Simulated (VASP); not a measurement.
# B5As2 in VASP: notebook

Runs on B5As2. Level: PBE. Tasks: relaxation of cell and atoms.

Everything below comes from runs of VASP 6.6.1. Logs are shortened: lines on timing, memory, paths and dates and some standing lists are left out, and cuts for length are marked.

**1. The cell of the first run**

It takes space group P-62m (No. 189, hexagonal). Conventional cell: a = 4.059 Å, b = 4.059 Å, c = 6.521 Å, α = 90.00°, β = 90.00°, γ = 120.00°. Within 2.6 Å of B (site symmetry m2m) lie 2 As at 1.99 to 2.07 Å and 8 B at 2.03 to 2.39 Å. B (site symmetry 3m) has 1 As at 1.21 Å within 1.6 Å. As (site symmetry -62m) has 2 B at 2.05 Å within 2.7 Å. As (site symmetry -62m) has 2 B at 1.21 Å within 1.6 Å.

The cell was built from a structure type or drawn by symmetry, and may not be a known phase.

**2. Relaxation of cell and atoms, PBE**

Contents of INCAR:

```
SYSTEM = B5As2
PREC     = Accurate       ! precision mode
ENCUT    = 500            ! plane-wave cutoff, eV
EDIFF    = 1E-7           ! SCF threshold, eV
ISMEAR   = 0              ! smearing method
SIGMA    = 0.2            ! smearing width, eV
LREAL    = .False.        ! projectors in reciprocal space
LASPH    = .True.         ! aspherical terms in the spheres
NELM     = 120            ! most SCF steps
ALGO     = Normal         ! electronic algorithm
ISIF     = 3              ! what is computed and relaxed
LWAVE    = .False.        ! write WAVECAR
LCHARG   = .False.        ! write CHGCAR
GGA      = PE             ! functional
IBRION   = 2              ! ionic algorithm
NSW      = 36             ! ionic steps
EDIFFG   = -0.08          ! ionic threshold
GGA_COMPAT= .False.      
NELMIN   = 4
```

Contents of KPOINTS:

```
regular mesh
0
Gamma
  5 5 3
  0 0 0
```

Contents of POSCAR:

```
B5As2
1.0
    4.0591232900      0.0000000000      0.0000000000
   -2.0295616400      3.5153038800      0.0000000000
    0.0000000000      0.0000000000      6.5205298400
B As
5 2
Direct
    0.4909635400      0.0000000000      0.0000000000
    0.0000000000      0.4909635400      0.0000000000
    0.5090364600      0.5090364600      0.0000000000
    0.0000000000      0.0000000000      0.8151454600
    0.0000000000      0.0000000000      0.1848545400
    0.0000000000      0.0000000000      0.5000000000
    0.0000000000      0.0000000000      0.0000000000
```

Potentials or basis: VASP PAW PBE potentials, release 64 (B, As).

Run with:

```
$ cat potpaw_PBE.64/B/POTCAR potpaw_PBE.64/As/POTCAR > POTCAR
$ mpirun -np 1 vasp_std > vasp.out
```

OUTCAR:

```text
SYSTEM = B5As2
   PREC = Accurate
   ENCUT = 500
   EDIFF = 1E-7
   ISMEAR = 0
   LREAL = .False.
   LASPH = .True.
   NELM = 120
   ISIF = 3
   GGA = PE
   IBRION = 2
   NSW = 36
   EDIFFG = -0.08
   NELMIN = 4

 ion  position               nearest neighbor table
   1  0.491  0.000  0.000-   7 1.99   3 2.03   3 2.03   2 2.03   2 2.03   7 2.07
   2  0.000  0.491  0.000-   7 1.99   1 2.03   1 2.03   3 2.03   3 2.03   7 2.07
   3  0.509  0.509  0.000-   7 1.99   1 2.03   1 2.03   2 2.03   2 2.03   7 2.07
   4  0.000  0.000  0.815-   7 1.21   6 2.05
   5  0.000  0.000  0.185-   7 1.21   6 2.05
   6  0.000  0.000  0.500-   4 2.05   5 2.05
   7  0.000  0.000  0.000-   4 1.21   5 1.21   2 1.99   3 1.99   1 1.99   2 2.07   3 2.07   1 2.07

 -----------------------------------------------------------------------------
|                                                                             |
|           W    W    AA    RRRRR   N    N  II  N    N   GGGG   !!!           |
|           W    W   A  A   R    R  NN   N  II  NN   N  G    G  !!!           |
|           W    W  A    A  R    R  N N  N  II  N N  N  G       !!!           |
|           W WW W  AAAAAA  RRRRR   N  N N  II  N  N N  G  GGG   !            |
|           WW  WW  A    A  R   R   N   NN  II  N   NN  G    G                |
|           W    W  A    A  R    R  N    N  II  N    N   GGGG   !!!           |
|                                                                             |
|     The distance between some ions is very small. Please check the          |
|     nearest-neighbor list in the OUTCAR file.                               |
|     I HOPE YOU KNOW WHAT YOU ARE DOING!                                     |
|                                                                             |
 -----------------------------------------------------------------------------

  LATTYP: Found a hexagonal cell.
 ALAT       =     4.0591232900
 C/A-ratio  =     1.6063887136

  Lattice vectors:

 A1 = (   4.0591232900,   0.0000000000,   0.0000000000)
 A2 = (  -2.0295616400,   3.5153038800,   0.0000000000)
 A3 = (   0.0000000000,   0.0000000000,   6.5205298400)

Analysis of symmetry for initial positions (statically):
=====================================================================
 Subroutine PRICEL returns:
 Original cell was already a primitive cell.

 Routine SETGRP: Setting up the symmetry group for a
 hexagonal supercell.

 Subroutine GETGRP returns: Found 12 space group operations
 (whereof 12 operations were pure point group operations)
 out of a pool of 24 trial point group operations.

The static configuration has the point symmetry D_3h.

Analysis of symmetry for dynamics (positions and initial velocities):
=====================================================================
 Subroutine PRICEL returns:
 Original cell was already a primitive cell.

 Routine SETGRP: Setting up the symmetry group for a
 hexagonal supercell.

 Subroutine GETGRP returns: Found 12 space group operations
 (whereof 12 operations were pure point group operations)
 out of a pool of 24 trial point group operations.

The dynamic configuration has the point symmetry D_3h.

 Subroutine INISYM returns: Found 12 space group operations
 (whereof 12 operations are pure point group operations),
 and found     1 'primitive' translations

----------------------------------------------------------------------------------------

                                     Primitive cell

  volume of cell :      93.0418

  direct lattice vectors                    reciprocal lattice vectors
     4.059123290  0.000000000  0.000000000     0.246358617  0.142235214  0.000000000
    -2.029561640  3.515303880  0.000000000     0.000000000  0.284470428  0.000000000
     0.000000000  0.000000000  6.520529840     0.000000000  0.000000000  0.153361770

  length of vectors
     4.059123290  4.059123282  6.520529840     0.284470428  0.284470428  0.153361770

  position of ions in fractional coordinates (direct lattice)
     0.490963540  0.000000000  0.000000000
[... 49 lines left out ...]
   EFERMI_NEDOS =   21; number of points for ismear=-14 and -15
   IALGO  =     38    algorithm
   IMIX   =      4    mixing-type and parameters
     AMIX     =   0.40;   BMIX     =  1.00
     AMIX_MAG =   1.60;   BMIX_MAG =  1.00
  volume/ion in A,a.u.               =      13.29        89.70
  Fermi-wavevector in a.u.,A,eV,Ry     =   1.056401  1.996309 15.183874  1.115983
  Thomas-Fermi vector in A             =   2.191635
   LORBIT       =      0    0 simple, 1 ext, 2 COOP (PROOUT), +10 PAW based schemes
   GGA     = PE    functional components
   LHFCALC =     F    Hartree Fock is set to
   AEXX    =    0.0000 exact exchange contribution
   IVDW    =     0    specifies the selected vdW correction
   LEPSILON=     F    determine dielectric tensor
   LRPA    =     F    only Hartree local field effects (RPA)
 conjugate gradient relaxation of ions
 non-spin polarized calculation
 Gauss-broadening in eV      SIGMA  =   0.20
  energy-cutoff  :      500.00
  volume of cell :       93.04
 maximum number of plane-waves:      2406
 NGX is ok and might be reduce to    30
   NGX = 15   NGY = 15   NGZ = 23

--------------------------------------- Ionic step        1  -------------------------------------------

 number of electron      25.0000001 magnetization

 Free energy of the ion-electron system (eV)
  ---------------------------------------------------
  ext. energy  EPLUGINS =         0.00000000
  ---------------------------------------------------
  free energy    TOTEN  =         6.82024439 eV

  energy without entropy =        6.89848418  energy(sigma->0) =        6.85936428

 E-fermi :   4.1871     XC(G=0):  -9.5818

 val. band max:        4.1712725174   @ k =   0.2000   0.2000   0.0000
 cond. band min:       4.3648761108   @ k =   0.0000   0.0000   0.0000
 fundamental gap:      0.1936035934
 Fermi energy:         4.1870682273

 k-point     1 :       0.0000    0.0000    0.0000
  band No.  band energies     occupation
      1     -14.8600      2.00000
      2      -7.2368      2.00000
      3      -6.6529      2.00000
      4      -6.2767      2.00000
      5      -6.2767      2.00000
      6      -2.4604      2.00000
[... 295 lines left out ...]
  FREE ENERGIE OF THE ION-ELECTRON SYSTEM (eV)
  ---------------------------------------------------
  free  energy   TOTEN  =       -18.9100164879 eV

  energy  without entropy=      -18.6724532025  energy(sigma->0) =      -18.79123485

 E-fermi :  -0.0419     XC(G=0):  -7.3778

 val. band max:       -0.0615598964   @ k =   0.4000   0.2000   0.3333
 cond. band min:       0.0110355021   @ k =   0.4000   0.2000   0.0000
 fundamental gap:      0.0725953985
 Fermi energy:        -0.0419395056

 k-point     1 :       0.0000    0.0000    0.0000
  band No.  band energies     occupation
      1     -14.9793      2.00000
      2     -11.1259      2.00000
      3      -7.0999      2.00000
      4      -7.0999      2.00000
      5      -6.8960      2.00000
      6      -5.2695      2.00000
[... 167 lines left out ...]
      3     -10.8060      2.00000
      4      -9.4696      2.00000
      5      -6.5924      2.00000
      6      -4.5760      2.00000
[... 8 lines left out ...]
     15       0.8977      0.00000
     16       0.9764      0.00000

[... ionic steps 4 to 30 ...]

--------------------------------------- Ionic step       31  -------------------------------------------

 number of electron      25.0000003 magnetization

------------------------ aborting loop because EDIFF is reached ----------------------------------------
[... 77 lines left out ...]
--------------------------------------- Ionic step       33  -------------------------------------------

 number of electron      25.0000002 magnetization

 Free energy of the ion-electron system (eV)
  ---------------------------------------------------
  ext. energy  EPLUGINS =         0.00000000
  ---------------------------------------------------
  free energy    TOTEN  =       -28.57580061 eV

  energy without entropy =      -28.53875495  energy(sigma->0) =      -28.55727778

 E-fermi :   2.3025     XC(G=0):  -8.7108

 val. band max:        2.2325504917   @ k =   0.2000   0.0000   0.0000
 cond. band min:       2.3098493744   @ k =   0.4000   0.0000   0.0000
 fundamental gap:      0.0772988827
 Fermi energy:         2.3024724606

 k-point     1 :       0.0000    0.0000    0.0000
  band No.  band energies     occupation
      1     -13.5210      2.00000
      2      -9.6400      2.00000
      3      -6.5412      2.00000
      4      -5.2389      2.00000
      5      -5.2389      2.00000
      6      -3.6380      2.00000
[... 213 lines left out ...]
  FREE ENERGIE OF THE ION-ELECTRON SYSTEM (eV)
  ---------------------------------------------------
  free  energy   TOTEN  =       -28.5758006121 eV

  energy  without entropy=      -28.5387549505  energy(sigma->0) =      -28.55727778

 reached required accuracy - stopping structural energy minimisation
```

Run time: 13 min. Hardware: 1 thread of Intel Xeon 8259CL, shared host; peak memory 0.2 GiB.

What came out:

* Free energy: -28.5758 eV
* Relaxed volume: 17.25 Å³/atom
* Relaxed cell: a = 4.212 Å, b = 4.212 Å, c = 7.858 Å, α = 90.00°, β = 90.00°, γ = 120.00°
* Space group after relaxing (to 0.1 Å): P6/mmm (No. 191)
* Pressure after relaxing: 0.0 GPa
* Largest force after relaxing: 0.017 eV/Å
* Band gap on the k mesh: zero (an odd number of electrons rules out a gap without spin polarisation)

Forces in eV/Å, atoms in the order of the input:
```
B   -0.001  0.000  0.000
B    0.001 -0.001  0.000
B    0.001  0.001  0.000
B    0.000  0.000  0.017
B    0.000  0.000 -0.017
As   0.000  0.000  0.000
As   0.000  0.000  0.000
```

Stress tensor (GPa, compression positive):
```
 0.00  0.00  0.00
 0.00  0.00  0.00
 0.00  0.00 -0.11
```

Final structure:
```
B As
1.0
     4.21161    0.00000    0.00000
    -2.10581    3.64737    0.00000
     0.00000    0.00000    7.85849
B As
5 2
Cartesian
  0.0001 3.6474 0.0000
  -1.0530 1.8238 0.0000
  1.0528 1.8236 0.0000
  4.2116 0.0000 2.0816
  4.2116 0.0000 5.7769
  4.2116 0.0000 3.9292
  4.2116 0.0000 0.0000
```

Caveat: the volume moved by over 15 % at a fixed basis, so the end points are rough.

**3. Relaxation of cell and atoms, PBE**

This run uses another cell than the first one, of 14.22 Å³/atom.

Contents of INCAR:

```
PREC = Accurate
ENCUT = 500
EDIFF = 1E-7
ISMEAR = 0
SIGMA = 0.2
LREAL = False
LASPH = True
NELM = 120
ALGO = Normal
ISIF = 3
LWAVE = False
LCHARG = False
GGA = PE
IBRION = 2
NSW = 36
EDIFFG = -0.08
GGA_COMPAT = False
NELMIN = 4
```

Contents of KPOINTS:

```
regular mesh
0
Gamma
  5 5 2
```

Contents of POSCAR:

```
B5As2
1.0
    3.8129640600      0.0000000000      0.0000000000
   -1.9064820300      3.3021237400      0.0000000000
    0.0000000000      0.0000000000      7.9055125800
B As
5 2
Direct
    0.5000000000      0.0000000000      0.5000000000
    0.0000000000      0.5000000000      0.5000000000
    0.5000000000      0.5000000000      0.5000000000
    0.0000000000      0.0000000000      0.0000000000
    0.0000000000      0.0000000000      0.5000000000
    0.0000000000      0.0000000000      0.7736684000
    0.0000000000      0.0000000000      0.2263316000
```

Potentials or basis: VASP PAW PBE potentials, release 64 (B, As).

Run with:

```
$ cat potpaw_PBE.64/B/POTCAR potpaw_PBE.64/As/POTCAR > POTCAR
$ mpirun -np 1 vasp_std > vasp.out
```

It took 6.3 min on 1 thread of Intel Xeon 8259CL, shared host; peak memory 0.21 GiB.

It converged, with:

| Quantity | Value |
| --- | --- |
| Free energy | -37.0291 eV |
| Relaxed volume | 15.46 Å³/atom |
| Relaxed cell | a = 3.403 Å, b = 3.403 Å, c = 10.794 Å, α = 90.00°, β = 90.00°, γ = 120.00° |
| Space group after relaxing (to 0.1 Å) | P6/mmm (No. 191) |
| Energy gained by relaxing | 530.3 meV/atom |
| Ionic steps | 16 |
| Pressure after relaxing | -0.1 GPa |
| Largest force after relaxing | 0.023 eV/Å |

Forces on the atoms (eV/Å):
```
B    0.000  0.000  0.000
B    0.000  0.000  0.000
B    0.000  0.000  0.000
B    0.000  0.000  0.000
B    0.000  0.000  0.000
As   0.000  0.000 -0.023
As   0.000  0.000  0.023
```

Stress tensor (GPa, compression positive):
```
-0.56  0.00  0.00
 0.00 -0.56  0.00
 0.00  0.00  0.67
```

Step by step:
| step | energy change (eV) | largest force (eV/Å) | pressure (GPa) | volume (Å³) |
| --- | --- | --- | --- | --- |
| 1 | 0.0000 | 0.0881 | -0.88 | 99.54 |
| 2 | -1.2186 | 2.1929 | -3.36 | 97.78 |
| 3 | -1.8435 | 3.2495 | 5.55 | 91.73 |
| 4 | -2.2210 | 2.7446 | -2.59 | 95.22 |
| 5 | -2.2506 | 2.8821 | -1.04 | 94.28 |
| 6 | -2.9568 | 2.0283 | 6.19 | 92.04 |
| 7 | -2.9828 | 1.8131 | 7.89 | 91.63 |
| 8 | -3.5368 | 0.0369 | 4.51 | 97.14 |
| 9 | -3.5489 | 0.4178 | 4.39 | 98.08 |
| 10 | -3.6467 | 0.3341 | -0.47 | 103.61 |
| 11 | -3.6478 | 0.4256 | -1.04 | 104.36 |
| 12 | -3.6749 | 0.4166 | -0.47 | 104.76 |
| 13 | -3.6921 | 0.4005 | 0.50 | 105.35 |
| 14 | -3.7069 | 0.1472 | 0.96 | 106.46 |
| 15 | -3.7070 | 0.0976 | 0.92 | 106.37 |
| 16 | -3.7122 | 0.0228 | -0.15 | 108.24 |

Final structure:
```
CELL_PARAMETERS angstrom
3.40288 0.00000 0.00000
-1.70144 2.94698 0.00000
0.00000 0.00000 10.79390
ATOMIC_POSITIONS crystal
B 0.50000 0.00000 0.50000
B 0.00000 0.50000 0.50000
B 0.50000 0.50000 0.50000
B 0.00000 0.00000 0.00000
B 0.00000 0.00000 0.50000
As 0.00000 0.00000 0.82511
As 0.00000 0.00000 0.17489
```

Levels at points of the mesh, in eV from the Fermi level:
```
           k point  band 8  band 9  band 10  band 11  band 12  band 13  band 14  band 15  band 16
(0.00, 0.00, 0.00)   -5.97   -3.26     1.05     1.05     1.26     1.28     1.28     2.58     2.98
(0.00, 0.00, 0.50)   -5.65   -3.62     1.05     1.05     1.26     1.28     1.28     2.99     2.99
```

Caveat: the k points lie up to 0.43 Å⁻¹ apart in the final cell; the highest band isn't always empty, so the run may have too few bands; a cell axis changed by over 15 % at a fixed basis, so the end point is rough; this functional lacks dispersion, which binds the layers, so the pressure and a relaxed spacing across them are unreliable.

**4. Relaxation of cell and atoms, PBE**

This run uses another cell than the first one, of 12.10 Å³/atom.

Contents of INCAR:

```
SYSTEM = B5As2
  PREC = Accurate
  ENCUT = 500
  EDIFF = 1E-7
  ISMEAR = 0
  SIGMA = 0.2
  LREAL = .False.
  LASPH = .True.
  NELM = 120
  ALGO = Normal
  ISIF = 3
  LWAVE = .False.
  LCHARG = .False.
  GGA = PE
  IBRION = 2
  NSW = 36
  EDIFFG = -0.08
  GGA_COMPAT = .False.
  NELMIN = 4
```

Contents of KPOINTS:

```
Automatic mesh
0
Gamma
  4 4 4
  0 0 0
```

Contents of POSCAR:

```
B5As2
1.0
    4.8467589800      0.0000000000      0.0000000000
   -2.4233794900      4.1974164100      0.0000000000
    0.0000000000      0.0000000000      4.1641337100
B As
5 2
Direct
    0.5000000000      0.0000000000      0.0000000000
    0.0000000000      0.5000000000      0.0000000000
    0.5000000000      0.5000000000      0.0000000000
    0.0000000000      0.0000000000      0.0000000000
    0.0000000000      0.0000000000      0.5000000000
    0.3333333300      0.6666666700      0.0000000000
    0.6666666700      0.3333333300      0.0000000000
```

Run with:

```
$ cat potpaw_PBE.64/B/POTCAR potpaw_PBE.64/As/POTCAR > POTCAR
$ mpirun -np 1 vasp_std > vasp.out
```

It took 7.9 min on 1 thread of Intel Xeon 8259CL, shared host; peak memory 0.2 GiB.

Results (log left out):

| Item | Value |
| --- | --- |
| Free energy | -31.7183 eV |
| Relaxed volume | 16.73 Å³/atom |
| Relaxed cell | a = 6.519 Å, b = 6.519 Å, c = 3.182 Å, α = 90.00°, β = 90.00°, γ = 120.00° |
| Space group after relaxing (to 0.1 Å) | P6/mmm (No. 191) |
| Energy gained by relaxing | 5580.4 meV/atom |
| Ionic steps | 16 |
| Pressure after relaxing | 0.2 GPa |
| Band gap on the k mesh | zero (an odd number of electrons rules out a gap without spin polarisation) |

Stress tensor (GPa, compression positive):
```
0.01 0.00 0.00
0.00 0.01 0.00
0.00 0.00 0.54
```

The path:
| step | energy change (eV) | largest force (eV/Å) | pressure (GPa) | volume (Å³) |
| --- | --- | --- | --- | --- |
| 1 | 0.0000 | 0.0000 | 180.53 | 84.71 |
| 2 | -25.0972 | 0.0000 | -10.50 | 317.25 |
| 3 | -27.0520 | 0.0000 | -11.40 | 286.00 |
| 4 | -28.6889 | 0.0000 | -12.03 | 260.45 |
| 5 | -35.8972 | 0.0000 | -13.66 | 162.49 |
| 6 | -32.7455 | 0.0000 | 23.69 | 120.87 |
| 7 | -36.3593 | 0.0000 | -9.91 | 152.75 |
| 8 | -36.4106 | 0.0000 | -7.06 | 147.65 |
| 9 | -36.4123 | 0.0000 | -7.92 | 149.06 |
| 10 | -38.3321 | 0.0000 | -6.38 | 132.67 |
| 11 | -38.9260 | 0.0000 | -3.93 | 124.29 |
| 12 | -38.4878 | 0.0000 | 8.37 | 107.42 |
| 13 | -39.0543 | 0.0000 | -1.48 | 119.08 |
| 14 | -39.0546 | 0.0000 | -1.12 | 118.47 |
| 15 | -39.0594 | 0.0000 | 1.07 | 116.22 |
| 16 | -39.0629 | 0.0000 | 0.19 | 117.09 |

Final structure:
```
CELL_PARAMETERS angstrom
6.51902 0.00000 0.00000
-3.25951 5.64563 0.00000
0.00000 0.00000 3.18157
ATOMIC_POSITIONS crystal
B 0.50000 0.00000 0.00000
B 0.00000 0.50000 0.00000
B 0.50000 0.50000 0.00000
B 0.00000 0.00000 0.00000
B 0.00000 0.00000 0.50000
As 0.33333 0.66667 0.00000
As 0.66667 0.33333 0.00000
```

Levels at points of the mesh, in eV from the Fermi level:
```
           k point  band 9  band 10  band 11  band 12  band 13  band 14  band 15  band 16
(0.00, 0.00, 0.00)   -2.28    -2.28    -0.99     0.59     1.35     1.35     1.67     1.87
(0.50, 0.00, 0.00)   -2.36    -1.66    -1.07    -0.52     0.19     0.60     0.74     2.49
(0.00, 0.00, 0.50)   -5.25    -3.64    -1.44    -1.44    -0.31    -0.31     1.41     1.41
(0.50, 0.00, 0.50)   -4.91    -4.80    -1.58    -0.32    -0.08     0.50     1.41     1.51
```

Caveat: the k points lie up to 0.49 Å⁻¹ apart in the final cell, too coarse for converged energies and pressures of a metal; the volume moved by over 15 % at a fixed basis, so the end points are rough.

**5. Overview**

```csv
cell,k mesh,gap on the mesh (eV),pressure (GPa),relaxed volume (Å³/atom),largest force (eV/Å)
"relaxed from a = 4.059, b = 4.059, c = 6.521 Å, angles 90.0, 90.0, 120.0°, 7 atoms, atomic positions A",5 × 5 × 3,none,0.0,17.25,0.02
"relaxed from a = 3.813, b = 3.813, c = 7.906 Å, angles 90.0, 90.0, 120.0°, 7 atoms, atomic positions B",5 × 5 × 2,-,-0.1,15.46,0.02
"relaxed from a = 4.847, b = 4.847, c = 4.164 Å, angles 90.0, 90.0, 120.0°, 7 atoms, atomic positions C",4 × 4 × 4,none,0.2,16.73,-
```

Alike in all rows: task relaxation of cell and atoms; level PBE; potentials or basis VASP PAW PBE potentials, release 64 (B, As); no spin polarisation; cutoff (eV) 500; smearing gaussian 0.2 eV.

Caveats: some runs use coarse meshes; the volume moved by over 15 % at a fixed basis, so the end points are rough (at least some runs); the highest band isn't always empty, so the run may have too few bands (at least some runs); a cell axis changed by over 15 % at a fixed basis, so the end point is rough (at least some runs); this functional lacks dispersion, which binds the layers, so the pressure and a relaxed spacing across them are unreliable (at least some runs).

Absolute energies hang on the potentials; compare differences alone.

The «fundamental gap» in VASP's log is the distance between the sampled levels on either side of the Fermi energy, which even a metal has on a finite mesh.

Follow-up:

There is a warning in the output of one of the VASP runs behind these results (B5As2, PBE, 5×5×2 mesh):

```
Your highest band is occupied at some k-points! Unless you are
performing a calculation for an insulator or semiconductor, without
unoccupied bands, you have included TOO FEW BANDS!! Please increase
the parameter NBANDS in file INCAR to ensure that the highest band
is unoccupied at all k-points. It is always recommended to include
a few unoccupied bands to accelerate the convergence of
molecular-dynamics runs (even for insulators or semiconductors),
since the presence of unoccupied bands improves wavefunction
prediction and helps to suppress 'band-crossings'.
```

With 16 bands the highest one wasn't always empty. A run without an empty band can't tell whether further states should be occupied, and if they should, its results are off.

So the calculation was run again with this line in the INCAR, and nothing else changed:

```
NBANDS = 23
```

The warning no longer appears.

|  | first run | second run |
| --- | --- | --- |
| energy per atom, σ → 0 (eV) | -5.2851 | -5.2851 |
| relaxed volume per atom (Å³) | 15.46 | 15.47 |
| relaxed length of the first cell vector (Å) | 3.403 | 3.403 |
| relaxed length of the third cell vector (Å) | 10.794 | 10.795 |

Here the values hardly move, which could only be known by checking.

Both runs used VASP 6.6.1, the later one in a build with local bug fixes. The second took 272 s on one core of an Intel Xeon Platinum 8259CL, on a shared host.
